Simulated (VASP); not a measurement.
# Mg2ZnO3 (P-3m1) in VASP: further runs

Mg2ZnO3 is run at these levels: LDA; tasks: single point.

All numbers are computed with VASP 6.6.1; they aren't measurements. Logs are shortened: lines on timing, memory, paths and dates and some standing lists are left out, and cuts for length are marked.

### Step 1. The cell of the first run

The structure is trigonal, space group P-3m1 (No. 164). The conventional cell has a = 2.959 Å, b = 2.959 Å, c = 7.212 Å, α = 90.00°, β = 90.00°, γ = 120.00°. Within 2.7 Å of Mg (site symmetry 3m) lie 6 O at 2.07 to 2.09 Å. Zn (site symmetry -3m) has 6 O at 2.11 Å within 2.8 Å. Within 2.7 Å of O (site symmetry 3m) lie 3 Mg at 2.07 Å and 3 Zn at 2.11 Å. Within 2.8 Å of O (site symmetry -3m) lie 6 Mg at 2.09 Å.

### Step 2. Single point, LDA

Contents of INCAR:

```
SYSTEM = Mg2ZnO3
PREC = Accurate
ENCUT = 520
EDIFF = 1E-6
ISMEAR = 0
SIGMA = 0.05
LREAL = .False.
LASPH = .True.
NELM = 60
ALGO = Normal
ISIF = 2
LWAVE = .False.
LCHARG = .True.
LELF = .True.
LVHAR = .True.
NBANDS = 26
```

Contents of KPOINTS:

```
regular mesh
0
Gamma
  12 12 4
  0 0 0
```

Contents of POSCAR:

```
Mg2ZnO3
1.0
    2.9587961137      0.0000000000      0.0000000000
   -1.4793980569      2.5623925991      0.0000000000
    0.0000000000      0.0000000000      7.2124455117
Mg Zn O
2 1 3
Direct
    0.3333333333      0.6666666667      0.6662667260
    0.6666666667      0.3333333333      0.3337332740
    0.0000000000      0.0000000000      0.0000000000
    0.3333333333      0.6666666667      0.1711569406
    0.6666666667      0.3333333333      0.8288430594
    0.0000000000      0.0000000000      0.5000000000
```

Potentials or basis: VASP PAW LDA potentials, release 64 (Mg, Zn, O).

Launch:

```console
cat potpaw_LDA.64/Mg/POTCAR potpaw_LDA.64/Zn/POTCAR potpaw_LDA.64/O/POTCAR > POTCAR
mpirun -np 1 vasp_std > vasp.out
```

OUTCAR:

```text
SYSTEM = Mg2ZnO3
   PREC = Accurate
   ENCUT = 520
   EDIFF = 1E-6
   ISMEAR = 0
   LREAL = .False.
   LASPH = .True.
   NELM = 60
   ISIF = 2

 ion  position               nearest neighbor table
   1  0.333  0.667  0.666-   5 2.07   5 2.07   5 2.07   6 2.09   6 2.09   6 2.09   2 2.94   2 2.94
                             2 2.94   3 2.95   3 2.95   3 2.95
   2  0.667  0.333  0.334-   4 2.07   4 2.07   4 2.07   6 2.09   6 2.09   6 2.09   1 2.94   1 2.94
                             1 2.94   3 2.95   3 2.95   3 2.95
   3  0.000  0.000  0.000-   4 2.11   5 2.11   5 2.11   4 2.11   5 2.11   4 2.11   1 2.95   2 2.95
                             1 2.95   2 2.95   2 2.95   1 2.95
   4  0.333  0.667  0.171-   2 2.07   2 2.07   2 2.07   3 2.11   3 2.11   3 2.11
   5  0.667  0.333  0.829-   1 2.07   1 2.07   1 2.07   3 2.11   3 2.11   3 2.11
   6  0.000  0.000  0.500-   1 2.09   2 2.09   2 2.09   1 2.09   2 2.09   1 2.09

  LATTYP: Found a hexagonal cell.
 ALAT       =     2.9587961137
 C/A-ratio  =     2.4376284254

  Lattice vectors:

 A1 = (   2.9587961137,   0.0000000000,   0.0000000000)
 A2 = (  -1.4793980569,   2.5623925991,   0.0000000000)
 A3 = (   0.0000000000,   0.0000000000,   7.2124455117)

Analysis of symmetry for initial positions (statically):
=====================================================================
 Subroutine PRICEL returns:
 Original cell was already a primitive cell.

 Routine SETGRP: Setting up the symmetry group for a
 hexagonal supercell.

 Subroutine GETGRP returns: Found 12 space group operations
 (whereof 12 operations were pure point group operations)
 out of a pool of 24 trial point group operations.

The static configuration has the point symmetry D_3d.

Analysis of symmetry for dynamics (positions and initial velocities):
=====================================================================
 Subroutine PRICEL returns:
 Original cell was already a primitive cell.

 Routine SETGRP: Setting up the symmetry group for a
 hexagonal supercell.

 Subroutine GETGRP returns: Found 12 space group operations
 (whereof 12 operations were pure point group operations)
 out of a pool of 24 trial point group operations.

The dynamic configuration has the point symmetry D_3d.

 Subroutine INISYM returns: Found 12 space group operations
 (whereof 12 operations are pure point group operations),
 and found     1 'primitive' translations

----------------------------------------------------------------------------------------

                                     Primitive cell

  volume of cell :      54.6819

  direct lattice vectors                    reciprocal lattice vectors
     2.958796114  0.000000000  0.000000000     0.337975299  0.195130130  0.000000000
    -1.479398057  2.562392599  0.000000000     0.000000000  0.390260259  0.000000000
     0.000000000  0.000000000  7.212445512     0.000000000  0.000000000  0.138649228

  length of vectors
     2.958796114  2.958796114  7.212445512     0.390260259  0.390260259  0.138649228

  position of ions in fractional coordinates (direct lattice)
     0.333333333  0.666666667  0.666266726
     0.666666667  0.333333333  0.333733274
     0.000000000  0.000000000  0.000000000
     0.333333333  0.666666667  0.171156941
     0.666666667  0.333333333  0.828843059
     0.000000000  0.000000000  0.500000000

  ion indices of the primitive-cell ions
   primitive index   ion index
                 1           1
                 2           2
                 3           3
                 4           4
                 5           5
                 6           6

----------------------------------------------------------------------------------------

 KPOINTS: regular mesh

Automatic generation of k-mesh.
 Grid dimensions read from file:
 generate k-points for:   12   12    4

 Generating k-lattice:

  Cartesian coordinates                     Fractional coordinates (reciprocal lattice)
     0.028164608  0.016260844  0.000000000     0.083333333  0.000000000  0.000000000
     0.000000000  0.032521688  0.000000000     0.000000000  0.083333333  0.000000000
     0.000000000  0.000000000  0.034662307     0.000000000  0.000000000  0.250000000

  Length of vectors
     0.032521688  0.032521688  0.034662307

  Shift w.r.t. Gamma in fractional coordinates (k-lattice)
     0.000000000  0.000000000  0.000000000

 Subroutine IBZKPT returns following result:
 ===========================================

 Found     69 irreducible k-points:

 Following reciprocal coordinates:
            Coordinates               Weight
  0.000000  0.000000  0.000000      1.000000
  0.083333  0.000000  0.000000      6.000000
  0.166667  0.000000  0.000000      6.000000
  0.250000  0.000000  0.000000      6.000000
  0.333333  0.000000  0.000000      6.000000
  0.416667 -0.000000  0.000000      6.000000
[... 16 lines left out ...]
  0.166667  0.000000  0.250000      6.000000
  0.000000  0.166667  0.250000      6.000000
 [... further k-points ...]
   k-points           NKPTS =     69   k-points in BZ     NKDIM =     69   number of bands    NBANDS=     26
   number of dos      NEDOS =    301   number of ions     NIONS =      6
   total plane-waves  NPLWV =  31104
   dimension x,y,z NGX =    24 NGY =   24 NGZ =   54
   dimension x,y,z NGXF=    48 NGYF=   48 NGZF=  108
   ions per type =               2   1   3
   NGX,Y,Z   is equivalent  to a cutoff of  13.48, 13.48, 12.45 a.u.
   NGXF,Y,Z  is equivalent  to a cutoff of  26.97, 26.97, 24.89 a.u.
 SYSTEM =  Mg2ZnO3
   PREC   = accura    normal or accurate (medium, high low for compatibility)
   ISTART =      0    job   : 0-new  1-cont  2-samecut
   ICHARG =      2    charge: 1-file 2-atom 10-const
   ISPIN  =      1    spin polarized calculation?
   LNONCOLLINEAR =      F non collinear calculations
   LSORBIT =      F    spin-orbit coupling
   LASPH  =      T    aspherical Exc in radial PAW
   ENCUT  =  520.0 eV  38.22 Ry    6.18 a.u.   5.50  5.50 13.41*2*pi/ulx,y,z
   NELM   =     60;   NELMIN=  2; NELMDL= -5     # of ELM steps
   EDIFF  = 0.1E-05   stopping-criterion for ELM
   LREAL  =      F    real-space projection
   EDIFFG = 0.1E-04   stopping-criterion for IOM
   NSW    =      0    number of steps for IOM
   IBRION =     -1    ionic relax: 0-MD 1-quasi-New 2-CG
   NFREE  =      0    steps in history (QN), initial steepest desc. (CG)
   ISIF   =      2    stress and relaxation
   ISYM   =      2    0-nonsym 1-usesym 2-fastsym
   POTIM  = 0.5000    time-step for ionic-motion
   TEBEG  =    0.0;   TEEND  =   0.0 temperature during run
   PSTRESS=    0.0 pullay stress
   NELECT =      34.0000    total number of electrons
   NUPDOWN=      -1.0000    fix difference up-down
   EMIN   =  10.00;   EMAX   =-10.00  energy-range for DOS
   EFERMI =   0.00;   METHOD = LEGACY
   ISMEAR =     0;   SIGMA  =   0.05  broadening in eV -4-tet -1-fermi 0-gaus
   EFERMI_NEDOS =   21; number of points for ismear=-14 and -15
   IALGO  =     38    algorithm
   IMIX   =      4    mixing-type and parameters
     AMIX     =   0.40;   BMIX     =  1.00
     AMIX_MAG =   1.60;   BMIX_MAG =  1.00
  volume/ion in A,a.u.               =       9.11        61.50
  Fermi-wavevector in a.u.,A,eV,Ry     =   1.397291  2.640496 26.564298  1.952421
  Thomas-Fermi vector in A             =   2.520561
   LORBIT       =      0    0 simple, 1 ext, 2 COOP (PROOUT), +10 PAW based schemes
   GGA     = CA    functional components
   LHFCALC =     F    Hartree Fock is set to
   AEXX    =    0.0000 exact exchange contribution
   IVDW    =     0    specifies the selected vdW correction
   LEPSILON=     F    determine dielectric tensor
   LRPA    =     F    only Hartree local field effects (RPA)
 non-spin polarized calculation
 Gauss-broadening in eV      SIGMA  =   0.05
  energy-cutoff  :      520.00
  volume of cell :       54.68
 maximum number of plane-waves:      1515
 NGX is ok and might be reduce to    24
   NGX = 11   NGY = 11   NGZ = 27

 number of electron      33.9999996 magnetization

 Free energy of the ion-electron system (eV)
  ---------------------------------------------------
  ext. energy  EPLUGINS =         0.00000000
  ---------------------------------------------------
  free energy    TOTEN  =       -37.35104851 eV

  energy without entropy =      -37.35104851  energy(sigma->0) =      -37.35104851

 E-fermi :   3.4795     XC(G=0): -12.2131

 val. band max:        3.2032519228   @ k =   0.0000   0.0000   0.5000
 cond. band min:       6.5742978177   @ k =   0.0000   0.0000   0.0000
 fundamental gap:      3.3710458949
 Fermi energy:         3.4795461879

 k-point     1 :       0.0000    0.0000    0.0000
  band No.  band energies     occupation
      1     -14.6689      2.00000
      2     -13.6612      2.00000
      3     -13.4348      2.00000
      4      -2.7353      2.00000
      5      -1.7545      2.00000
      6      -1.7545      2.00000
[... 18 lines left out ...]
     25      18.8858      0.00000
     26      18.8858      0.00000

 k-point     2 :       0.0833    0.0000    0.0000
  band No.  band energies     occupation
      1     -14.5942      2.00000
      2     -13.6213      2.00000
      3     -13.3900      2.00000
      4      -2.6589      2.00000
      5      -1.9002      2.00000
      6      -1.7272      2.00000
[... 18 lines left out ...]
     25      18.0927      0.00000
     26      18.9506      0.00000

 k-point     3 :       0.1667    0.0000    0.0000
  band No.  band energies     occupation
      1     -14.3811      2.00000
      2     -13.5109      2.00000
      3     -13.2662      2.00000
      4      -2.4543      2.00000
      5      -2.1196      2.00000
      6      -1.6635      2.00000
[... 572 lines left out ...]
 k-point    23 :       0.1667    0.0000    0.2500
  band No.  band energies     occupation
      1     -14.3126      2.00000
      2     -13.7446      2.00000
      3     -13.0944      2.00000
      4      -2.6373      2.00000
      5      -1.9965      2.00000
      6      -1.6639      2.00000
[... 18 lines left out ...]
     25      17.9403      0.00000
     26      18.2015      0.00000

 k-point    24 :       0.0000    0.1667    0.2500
  band No.  band energies     occupation
      1     -14.3143      2.00000
      2     -13.7410      2.00000
      3     -13.0964      2.00000
      4      -2.6203      2.00000
      5      -2.0339      2.00000
      6      -1.6643      2.00000
[... 18 lines left out ...]
     25      17.8974      0.00000
     26      18.2345      0.00000

 [... further k-points ...]
[... 5 lines left out ...]
  --------------------------------------------------------------------------------------
  -------------------------------------------------------------------------------------
  Total       -0.3007481     -0.3007481     -0.3322656      0.0000000      0.0000000      0.0000000
  in kB       -8.8119143     -8.8119143     -9.7353748      0.0000000      0.0000000      0.0000000
  external PRESSURE =      -9.1197345 kB  Pullay stress =       0.0000000 kB

 VOLUME and BASIS-vectors are now :
 -----------------------------------------------------------------------------
  energy-cutoff  :      520.00
  volume of cell :       54.68
      direct lattice vectors                 reciprocal lattice vectors
     2.958796114  0.000000000  0.000000000     0.337975299  0.195130130  0.000000000
    -1.479398057  2.562392599  0.000000000     0.000000000  0.390260259  0.000000000
     0.000000000  0.000000000  7.212445512     0.000000000  0.000000000  0.138649228

 POSITION                                       TOTAL-FORCE (eV/Angst)
 -----------------------------------------------------------------------------------
     -0.00000      1.70826      4.80541         0.000000     -0.000000      0.013373
      1.47940      0.85413      2.40703         0.000000      0.000000     -0.013373
      0.00000      0.00000      0.00000         0.000000     -0.000000      0.000000
     -0.00000      1.70826      1.23446         0.000000     -0.000000      0.091907
      1.47940      0.85413      5.97799        -0.000000     -0.000000     -0.091907
      0.00000      0.00000      3.60622         0.000000     -0.000000      0.000000
 -----------------------------------------------------------------------------------
    total drift:                                0.000000      0.000000      0.000000

  FREE ENERGIE OF THE ION-ELECTRON SYSTEM (eV)
  ---------------------------------------------------
  free  energy   TOTEN  =       -37.3510485086 eV

  energy  without entropy=      -37.3510485086  energy(sigma->0) =      -37.35104851
```

It took 3.5 min on 1 thread of AMD EPYC 7R13, shared host; peak memory 0.2 GiB.

Results:

| Property | Result |
| --- | --- |
| Free energy | -37.3510 eV |
| Pressure | -0.9 GPa |
| Largest force | 0.092 eV/Å |
| Band gap on the k mesh | 3.37 eV, indirect (least direct gap 3.46 eV) |

Forces in eV/Å, atoms in the order of the input:
```
Mg   0.000  0.000  0.013
Mg   0.000  0.000 -0.013
Zn   0.000  0.000  0.000
O    0.000  0.000  0.092
O    0.000  0.000 -0.092
O    0.000  0.000  0.000
```

Levels at points of the mesh, in eV from the valence-band top:
| k point | band 13 | band 14 | band 15 | band 16 | band 17 | band 18 | band 19 | band 20 | band 21 | band 22 |
| --- | --- | --- | --- | --- | --- | --- | --- | --- | --- | --- |
| (0.00, 0.00, 0.00) | -0.60 | -0.58 | -0.58 | -0.09 | -0.09 | 3.37 | 6.58 | 6.96 | 11.62 | 12.06 |
| (0.50, 0.00, 0.00) | -2.14 | -1.92 | -1.39 | -0.73 | -0.37 | 6.85 | 7.67 | 8.74 | 9.60 | 11.49 |
| (0.00, 0.00, 0.50) | -0.93 | -0.87 | -0.87 | 0.00 | 0.00 | 4.44 | 5.64 | 7.02 | 11.95 | 12.98 |
| (0.50, 0.00, 0.50) | -2.15 | -2.05 | -1.55 | -0.30 | -0.25 | 6.87 | 7.10 | 9.07 | 10.49 | 10.90 |

A k mesh can miss the band edges. Expect the measured gap to be larger: semilocal functionals such as LDA lack the derivative discontinuity.

### Step 3. Single point, LDA

Contents of INCAR:

```
SYSTEM = Mg2ZnO3
PREC = Accurate
ENCUT = 600
EDIFF = 1E-6
ISMEAR = 0
SIGMA = 0.05
LREAL = .False.
LASPH = .True.
NELM = 120
ALGO = Normal
ISIF = 2
LWAVE = .False.
LCHARG = .True.
LELF = .True.
LVHAR = .True.
NBANDS = 34
GGA_COMPAT = .False.
```

KPOINTS is that of step 2.

POSCAR is that of step 2.

Potentials or basis: VASP PAW LDA potentials, release 64 (Mg_sv, Zn, O).

Launch:

```console
cat potpaw_LDA.64/Mg_sv/POTCAR potpaw_LDA.64/Zn/POTCAR potpaw_LDA.64/O/POTCAR > POTCAR
mpirun -np 1 vasp_std > vasp.out
```

Wall time 57 s (1 thread of Intel Xeon 6975P-C (Granite Rapids), shared host); peak memory 0.25 GiB.

Results (log left out):

```yaml
Free_energy: -36.8683 eV
Pressure: 0.7 GPa
Largest_force: 0.017 eV/Å
Band_gap_on_the_k_mesh: 3.38 eV, indirect (least direct gap 3.47 eV)
```

Forces on the atoms (eV/Å):
```
Mg   0.000  0.000 -0.006
Mg   0.000  0.000  0.006
Zn   0.000  0.000  0.000
O    0.000  0.000  0.017
O    0.000  0.000 -0.017
O    0.000  0.000  0.000
```

Stress tensor (GPa, compression positive):
```
0.75 0.00 0.00
0.00 0.75 0.00
0.00 0.00 0.68
```

Levels at points of the mesh, in eV from the valence-band top:
```tsv
k point	band 21	band 22	band 23	band 24	band 25	band 26	band 27	band 28	band 29	band 30
(0.00, 0.00, 0.00)	-0.60	-0.58	-0.58	-0.09	-0.09	3.38	6.58	6.97	11.62	12.08
(0.50, 0.00, 0.00)	-2.14	-1.92	-1.39	-0.73	-0.37	6.86	7.67	8.75	9.61	11.52
(0.00, 0.00, 0.50)	-0.93	-0.87	-0.87	0.00	0.00	4.45	5.66	7.03	11.96	12.99
(0.50, 0.00, 0.50)	-2.15	-2.04	-1.55	-0.30	-0.26	6.88	7.10	9.08	10.52	10.90
```

Caveat: the cutoff is under 1.25 times the usual one of these potentials, so pressure, stress and relaxed cells hold a basis-set (Pulay) error. A k mesh can miss the band edges.

A second look at the settings:

A setting needs another look in one of the VASP runs behind these results (Mg2ZnO3, LDA, 12×12×4 mesh, Mg_sv). ENCUT = 600 eV leaves little margin over the default cutoff (ENMAX) of the Mg_sv potential. An incomplete basis shows most in the stress, where it acts as a false pressure (Pulay stress), and so also in a relaxed cell. The usual choice for stresses is about 1.3 times the largest ENMAX.

So the calculation was run again with this line in the INCAR, all else as before:

```
ENCUT = 650
```

|  | first run | second run |
| --- | --- | --- |
| pressure (GPa) | 0.73 | 0.45 |
| gap on the k mesh (eV) | 3.38 | 3.38 |
| largest force on an atom (eV/Å) | 0.017 | 0.020 |

With the change the pressure falls by 0.28 GPa. As far as this setting goes, the second run's values are the better ones. The other settings and the input cell are as before, and weren't tested.

Both runs used VASP 6.6.1, the later one in a build with local bug fixes that don't change this comparison. The second took 75 s on one core of an Intel Xeon 6975P-C, on a shared host.
